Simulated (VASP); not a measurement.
# CdS (Fm-3m) in VASP: G0W0 quasiparticle levels with PBE

Aim: the G0W0 quasiparticle levels of CdS with PBE.

All numbers are computed with VASP 6.6.1; they aren't measurements. Logs are shortened: lines on timing, memory, paths and dates and some standing lists are left out, and cuts for length are marked.

## 1. The cell of the first run

Symmetry: Fm-3m, No. 225, cubic system. The conventional cell has a = 5.454 Å, b = 5.454 Å, c = 5.454 Å, α = 90.00°, β = 90.00°, γ = 90.00°. Within 3.6 Å of Cd (site symmetry m-3m) lie 6 S at 2.73 Å. S (site symmetry m-3m) has 6 Cd at 2.73 Å within 3.6 Å.

## 2. G0W0 quasiparticle levels, PBE

POSCAR

```
CdS
1.0
    0.0000000000      2.7267765504      2.7267765504
    2.7267765504      0.0000000000      2.7267765504
    2.7267765504      2.7267765504      0.0000000000
Cd S
1 1
Direct
    0.0000000000      0.0000000000      0.0000000000
    0.5000000000      0.5000000000      0.5000000000
```

INCAR.step1

```
SYSTEM = CdS
PREC     = Accurate       ! precision mode
ENCUT    = 500            ! plane-wave cutoff, eV
EDIFF    = 1E-8           ! SCF threshold, eV
ISMEAR   = 0              ! smearing method
SIGMA    = 0.01           ! smearing width, eV
LREAL    = .False.        ! projectors in reciprocal space
LASPH    = .True.         ! aspherical terms in the spheres
NELM     = 80             ! most SCF steps
ALGO     = Normal         ! electronic algorithm
LWAVE    = .True.         ! write WAVECAR
LCHARG   = .False.        ! write CHGCAR
GGA      = PE             ! functional
```

INCAR.step2

```
SYSTEM = CdS
PREC     = Accurate       ! precision mode
ENCUT    = 500            ! plane-wave cutoff, eV
EDIFF    = 1E-8           ! SCF threshold, eV
ISMEAR   = 0              ! smearing method
SIGMA    = 0.01           ! smearing width, eV
LREAL    = .False.        ! projectors in reciprocal space
LASPH    = .True.         ! aspherical terms in the spheres
NELM     = 1              ! most SCF steps
ALGO     = Exact          ! electronic algorithm
LWAVE    = .True.         ! write WAVECAR
LCHARG   = .False.        ! write CHGCAR
GGA      = PE             ! functional
NBANDS   = 74             ! bands
LOPTICS  = .True.         ! frequency-dependent dielectric function
ISTART   = 1
```

INCAR.step3

```
SYSTEM = CdS
PREC     = Accurate       ! precision mode
ENCUT    = 500            ! plane-wave cutoff, eV
EDIFF    = 1E-8           ! SCF threshold, eV
ISMEAR   = 0              ! smearing method
SIGMA    = 0.01           ! smearing width, eV
LREAL    = .False.        ! projectors in reciprocal space
LASPH    = .True.         ! aspherical terms in the spheres
ALGO     = EVGW0          ! electronic algorithm
LWAVE    = .False.        ! write WAVECAR
LCHARG   = .False.        ! write CHGCAR
GGA      = PE             ! functional
NELMGW   = 1            
NBANDS   = 74             ! bands
ENCUTGW  = 80.0           ! cutoff of the response function
NOMEGA   = 48             ! frequency points
PRECFOCK = Fast         
ISTART   = 1            
NBANDSGW = 17
```

KPOINTS

```
regular mesh
0
Gamma
  4 4 4
  0 0 0
```

Potentials or basis: VASP PAW PBE potentials, release 64 (Cd_GW, S_GW).

Launch:

```sh
$ cat potpaw_PBE.64/Cd_GW/POTCAR potpaw_PBE.64/S_GW/POTCAR > POTCAR
$ cp INCAR.step1 INCAR
$ mpirun -np 1 vasp_std > vasp.out
$ cp INCAR.step2 INCAR
$ mpirun -np 1 vasp_std > vasp.out
$ cp INCAR.step3 INCAR
$ mpirun -np 1 vasp_std > vasp.out
```

OUTCAR:

```text
SYSTEM = CdS
   PREC = Accurate
   ENCUT = 500
   EDIFF = 1E-8
   ISMEAR = 0
   LREAL = .False.
   LASPH = .True.
   GGA = PE
   NELMGW = 1
   ENCUTGW = 80.0
   PRECFOCK = Fast
   ISTART = 1

 ion  position               nearest neighbor table
   1  0.000  0.000  0.000-   2 2.73   2 2.73   2 2.73   2 2.73   2 2.73   2 2.73
   2  0.500  0.500  0.500-   1 2.73   1 2.73   1 2.73   1 2.73   1 2.73   1 2.73

  LATTYP: Found a face centered cubic cell.
 ALAT       =     5.4535531008

  Lattice vectors:

 A1 = (   0.0000000000,   2.7267765504,   2.7267765504)
 A2 = (   2.7267765504,   0.0000000000,   2.7267765504)
 A3 = (   2.7267765504,   2.7267765504,   0.0000000000)

Analysis of symmetry for initial positions (statically):
=====================================================================
 Subroutine PRICEL returns:
 Original cell was already a primitive cell.

 Routine SETGRP: Setting up the symmetry group for a
 face centered cubic supercell.

 Subroutine GETGRP returns: Found 48 space group operations
 (whereof 48 operations were pure point group operations)
 out of a pool of 48 trial point group operations.

The static configuration has the point symmetry O_h .

Analysis of symmetry for dynamics (positions and initial velocities):
=====================================================================
 Subroutine PRICEL returns:
 Original cell was already a primitive cell.

 Routine SETGRP: Setting up the symmetry group for a
 face centered cubic supercell.

 Subroutine GETGRP returns: Found 48 space group operations
 (whereof 48 operations were pure point group operations)
 out of a pool of 48 trial point group operations.

The dynamic configuration has the point symmetry O_h .

 Subroutine INISYM returns: Found 48 space group operations
 (whereof 48 operations are pure point group operations),
 and found     1 'primitive' translations

----------------------------------------------------------------------------------------

                                     Primitive cell

  volume of cell :      40.5489

  direct lattice vectors                    reciprocal lattice vectors
     0.000000000  2.726776550  2.726776550    -0.183366694  0.183366694  0.183366694
     2.726776550  0.000000000  2.726776550     0.183366694 -0.183366694  0.183366694
     2.726776550  2.726776550  0.000000000     0.183366694  0.183366694 -0.183366694

  length of vectors
     3.856244379  3.856244379  3.856244379     0.317600430  0.317600430  0.317600430

  position of ions in fractional coordinates (direct lattice)
     0.000000000  0.000000000  0.000000000
     0.500000000  0.500000000  0.500000000

  ion indices of the primitive-cell ions
   primitive index   ion index
                 1           1
                 2           2

----------------------------------------------------------------------------------------

 KPOINTS: regular mesh

Automatic generation of k-mesh.
 Grid dimensions read from file:
 generate k-points for:    4    4    4

 Generating k-lattice:

  Cartesian coordinates                     Fractional coordinates (reciprocal lattice)
    -0.045841673  0.045841673  0.045841673     0.250000000  0.000000000  0.000000000
     0.045841673 -0.045841673  0.045841673     0.000000000  0.250000000  0.000000000
     0.045841673  0.045841673 -0.045841673     0.000000000  0.000000000  0.250000000

  Length of vectors
     0.079400107  0.079400107  0.079400107

  Shift w.r.t. Gamma in fractional coordinates (k-lattice)
     0.000000000  0.000000000  0.000000000

 Subroutine IBZKPT returns following result:
 ===========================================

 Found      8 irreducible k-points:

 Following reciprocal coordinates:
            Coordinates               Weight
  0.000000  0.000000  0.000000      1.000000
  0.250000  0.000000  0.000000      8.000000
  0.500000  0.000000  0.000000      4.000000
  0.250000  0.250000  0.000000      6.000000
  0.500000  0.250000  0.000000     24.000000
 -0.250000  0.250000  0.000000     12.000000
  0.500000  0.500000  0.000000      3.000000
 -0.250000  0.500000  0.250000      6.000000
   k-points           NKPTS =      8   k-points in BZ     NKDIM =     64   number of bands    NBANDS=     74
   number of dos      NEDOS =    301   number of ions     NIONS =      2
   total plane-waves  NPLWV =  21952
   dimension x,y,z NGX =    28 NGY =   28 NGZ =   28
   dimension x,y,z NGXF=    56 NGYF=   56 NGZF=   56
   ions per type =               1   1
   NGX,Y,Z   is equivalent  to a cutoff of  12.07, 12.07, 12.07 a.u.
   NGXF,Y,Z  is equivalent  to a cutoff of  24.14, 24.14, 24.14 a.u.
 SYSTEM =  CdS
   PREC   = accura    normal or accurate (medium, high low for compatibility)
   ISTART =      1    job   : 0-new  1-cont  2-samecut
   ICHARG =      0    charge: 1-file 2-atom 10-const
   ISPIN  =      1    spin polarized calculation?
   LNONCOLLINEAR =      F non collinear calculations
   LSORBIT =      F    spin-orbit coupling
   LASPH  =      T    aspherical Exc in radial PAW
   ENCUT  =  500.0 eV  36.75 Ry    6.06 a.u.   7.03  7.03  7.03*2*pi/ulx,y,z
   NELM   =     60;   NELMIN=  2; NELMDL=  0     # of ELM steps
   EDIFF  = 0.1E-07   stopping-criterion for ELM
   LREAL  =      F    real-space projection
   EDIFFG = 0.1E-06   stopping-criterion for IOM
   NSW    =      0    number of steps for IOM
   IBRION =     -1    ionic relax: 0-MD 1-quasi-New 2-CG
   NFREE  =      0    steps in history (QN), initial steepest desc. (CG)
   ISIF   =      0    stress and relaxation
   ISYM   =      3    0-nonsym 1-usesym 2-fastsym
   POTIM  = 0.5000    time-step for ionic-motion
   TEBEG  =    0.0;   TEEND  =   0.0 temperature during run
   PSTRESS=    0.0 pullay stress
   NELECT =      18.0000    total number of electrons
   NUPDOWN=      -1.0000    fix difference up-down
   EMIN   =  10.00;   EMAX   =-10.00  energy-range for DOS
   EFERMI =   0.00;   METHOD = LEGACY
   ISMEAR =     0;   SIGMA  =   0.01  broadening in eV -4-tet -1-fermi 0-gaus
   EFERMI_NEDOS =   21; number of points for ismear=-14 and -15
   IALGO  =     38    algorithm
   IMIX   =      4    mixing-type and parameters
     AMIX     =   0.40;   BMIX     =  1.00
     AMIX_MAG =   1.60;   BMIX_MAG =  1.00
  volume/ion in A,a.u.               =      20.27       136.82
  Fermi-wavevector in a.u.,A,eV,Ry     =   1.248838  2.359962 21.219598  1.559596
  Thomas-Fermi vector in A             =   2.382906
   LORBIT       =      0    0 simple, 1 ext, 2 COOP (PROOUT), +10 PAW based schemes
   GGA     = PE    functional components
   LHFCALC =     T    Hartree Fock is set to
   PRECFOCK=fast      Normal, Fast or Accurate (Low or Medium for compatibility)
   ENCUT4O =  -1.0   cutoff for four orbital integrals eV
   NKREDX  =     1    reduce k-point grid by
   NKREDY  =     1    reduce k-point grid by
   NKREDZ  =     1    reduce k-point grid by
   AEXX    =    1.0000 exact exchange contribution
   HFSCREEN=    0.0000 screening length (either q_TF or 0.3 A-1)
   HFSCREENC=   0.0000 screening length for correlation (either q_TF or 0.3 A-1)
   ENCUTFOCK=  -1.0 apply spherical cutoff to Coloumb kernel
   IVDW    =     0    specifies the selected vdW correction
   LEPSILON=     F    determine dielectric tensor
   LRPA    =     F    only Hartree local field effects (RPA)
   LRPAFORCE           =     F    calculate RPA forces
   ENCUTGW             =  80.0    cutoff for response function in eV
   ENCUTGWSOFT         =  64.0    soft cutoff for Coulomb kernel in GW response function in eV
   ENCUTLF             =  -1.0    cutoff for local field effects
   NELMGW              =     1    number of iterations in solving QP/BSE equation
   NELMHF              =     1    number of iterations in the inner HF iteration
   NKREDLFX            =     1    NKREDLFY  =   1   NKREDLFZ  =   1
 non-spin polarized calculation
 Gauss-broadening in eV      SIGMA  =   0.01
  energy-cutoff  :      500.00
  volume of cell :       40.55
 maximum number of plane-waves:      1056
  NGX = 16; NGY = 16; NGZ = 16
   NGX = 13   NGY = 13   NGZ = 13
 maximum number of plane-waves:        70
 NGX is ok and might be reduce to    14

 QP shifts <psi_nk| G(iteration)W_0 |psi_nk>: iteration 1
 for sc-GW calculations column KS-energies equals QP-energies in previous step
 and V_xc(KS)=  KS-energies - (<T + V_ion + V_H > + <T+V_H+V_ion>^1  + <V_x>^1)

 k-point   1 :       0.0000    0.0000    0.0000
  band No.  KS-energies  QP-energies   sigma(KS)   V_xc(KS)     V^pw_x(r,r')   Z            occupation Imag(sigma)

      1      -8.1793      -8.3638     -12.9827     -12.6969     -20.7023       0.6454       2.0000       1.2752
      2      -3.0167      -4.6207     -17.6199     -15.3627     -23.1148       0.7106       2.0000       0.3094
      3      -3.0167      -4.6207     -17.6199     -15.3627     -23.1148       0.7106       2.0000       0.3094
      4      -3.0167      -4.6207     -17.6199     -15.3627     -23.1148       0.7106       2.0000       0.3094
      5      -3.0144      -4.6209     -17.7508     -15.5048     -23.3802       0.7153       2.0000       0.3642
      6      -3.0144      -4.6209     -17.7508     -15.5048     -23.3802       0.7153       2.0000       0.3642
[... 9 lines left out ...]
     16      16.1348      16.5348      -9.7404     -10.2699      -3.7267       0.7553       0.0000      -0.4378
     17      16.1348      16.5348      -9.7404     -10.2699      -3.7267       0.7553       0.0000      -0.4378

 k-point   2 :       0.2500    0.0000    0.0000
  band No.  KS-energies  QP-energies   sigma(KS)   V_xc(KS)     V^pw_x(r,r')   Z            occupation Imag(sigma)

      1      -7.6755      -7.8332     -13.2143     -12.9726     -20.8170       0.6525       2.0000       1.2129
      2      -3.1754      -4.7353     -17.5075     -15.3084     -23.1530       0.7093       2.0000       0.3684
      3      -3.1754      -4.7353     -17.5075     -15.3084     -23.1530       0.7093       2.0000       0.3684
      4      -3.0893      -4.6658     -17.3963     -15.1763     -22.8791       0.7102       2.0000       0.3225
      5      -2.9127      -4.5243     -17.7560     -15.4940     -23.2721       0.7124       2.0000       0.3139
      6      -2.9127      -4.5243     -17.7560     -15.4940     -23.2721       0.7124       2.0000       0.3139
[... 9 lines left out ...]
     16      15.5404      15.7183      -8.9158      -9.1467      -3.2994       0.7706       0.0000      -0.3369
     17      20.3642      20.5700      -8.7657      -9.0301      -2.8201       0.7781       0.0000      -0.5700

 k-point   3 :       0.5000    0.0000    0.0000
  band No.  KS-energies  QP-energies   sigma(KS)   V_xc(KS)     V^pw_x(r,r')   Z            occupation Imag(sigma)
[... 85 lines left out ...]
      1      -7.2628      -7.5026     -14.0267     -13.6590     -21.5623       0.6521       2.0000       1.0679
      2      -3.1782      -4.7643     -17.3655     -15.1263     -22.8428       0.7083       2.0000       0.3127
      3      -2.9023      -4.5159     -17.8691     -15.6163     -23.5099       0.7163       2.0000       0.3609
      4      -2.7389      -4.3619     -17.9341     -15.6635     -23.4462       0.7148       2.0000       0.3061
      5      -2.7389      -4.3619     -17.9341     -15.6635     -23.4462       0.7148       2.0000       0.3061
      6      -2.0247      -3.3961     -17.7728     -15.8781     -23.3276       0.7237       2.0000       0.3734
[... 9 lines left out ...]
     16      19.0861      19.7829     -10.6627     -11.6064      -4.5866       0.7384       0.0000      -0.5143
     17      19.0861      19.7829     -10.6627     -11.6064      -4.5866       0.7384       0.0000      -0.5143

 k-point   8 :      -0.2500    0.5000    0.2500
  band No.  KS-energies  QP-energies   sigma(KS)   V_xc(KS)     V^pw_x(r,r')   Z            occupation Imag(sigma)

      1      -7.1055      -7.3138     -14.0251     -13.7081     -21.5391       0.6571       2.0000       1.0663
      2      -3.1578      -4.6976     -17.4665     -15.2944     -23.1352       0.7089       2.0000       0.3824
      3      -3.0151      -4.6033     -17.4760     -15.2447     -22.9548       0.7117       2.0000       0.3180
      4      -3.0151      -4.6033     -17.4760     -15.2447     -22.9548       0.7117       2.0000       0.3180
      5      -2.7388      -4.3633     -17.9349     -15.6638     -23.4468       0.7153       2.0000       0.3060
      6      -2.2179      -3.6278     -17.7781     -15.8251     -23.3670       0.7219       2.0000       0.3726
[... 9 lines left out ...]
     16      19.0595      19.7569     -10.6356     -11.5714      -4.5657       0.7453       0.0000      -0.5176
     17      20.4680      21.1685     -10.8116     -11.7266      -4.7181       0.7655       0.0000      -0.7262
```

It took 87 s on 1 thread of Intel Xeon Platinum 8488C (Sapphire Rapids), shared host; peak memory 0.38 GiB.

What came out:

| Quantity | Value |
| --- | --- |
| Band gap on the k mesh, mean-field level | 0.21 eV, indirect (least direct gap 1.72 eV) |
| Quasiparticle gap | 0.76 eV |
| Least direct quasiparticle gap | 2.33 eV |

Mean-field levels at points of the mesh, in eV from the valence-band top:
| k point | band 6 | band 7 | band 8 | band 9 | band 10 | band 11 | band 12 | band 13 |
| --- | --- | --- | --- | --- | --- | --- | --- | --- |
| (0.00, 0.00, 0.00) | -7.70 | -0.78 | -0.78 | -0.78 | 0.94 | 9.16 | 9.16 | 9.16 |
| (0.50, 0.00, 0.00) | -7.49 | -4.92 | 0.00 | 0.00 | 3.46 | 5.84 | 5.84 | 6.88 |
| (0.50, 0.50, 0.00) | -6.71 | -4.31 | -2.19 | -2.19 | 0.21 | 5.99 | 9.87 | 11.29 |

Caveat: the k points lie up to 0.50 Å⁻¹ apart; screening cutoff and mesh are small and nothing is extrapolated, so the quasiparticle values aren't converged. A k mesh can miss the band edges.

Checking the settings:

There is a warning in the output of the VASP run above:

```
Automatic setting of frequency mesh for GW failed. Frequency mesh
properly not suitable for determining QP energies. Consider
increasing number of kpoints.
```

The frequency grid, with NOMEGA = 48 and OMEGAMAX left to VASP, is too coarse for a Kohn–Sham gap of 0.21 eV. The warning speaks of k-points, but it appears when OMEGAMAX/NOMEGA is more than about half the Kohn–Sham gap, and a denser frequency grid ends it on the same k mesh.

The run was repeated with these lines in the INCAR, and nothing else changed:

```
NOMEGA = 320
OMEGAMAX = 30
```

The warning no longer appears. A third run, with NOMEGA = 480, tests whether that is enough.

|  | first run | second run | third run |
| --- | --- | --- | --- |
| quasiparticle gap (eV) | 0.76 | 0.81 | 0.80 |
| least direct quasiparticle gap (eV) | 2.33 | 2.34 | 2.33 |

Here the coarse grid did little harm: the three values of the gap lie within 0.05 eV, and those of the direct gap within 0.01 eV. That could only be known by checking. The k mesh, the bands and the response cutoff are unchanged, so this says nothing about their convergence.

All runs used VASP 6.6.1, the later ones in a build with local bug fixes that don't change this comparison. The second took 79 s on one core of an Intel Xeon 6975P-C, on a shared host.
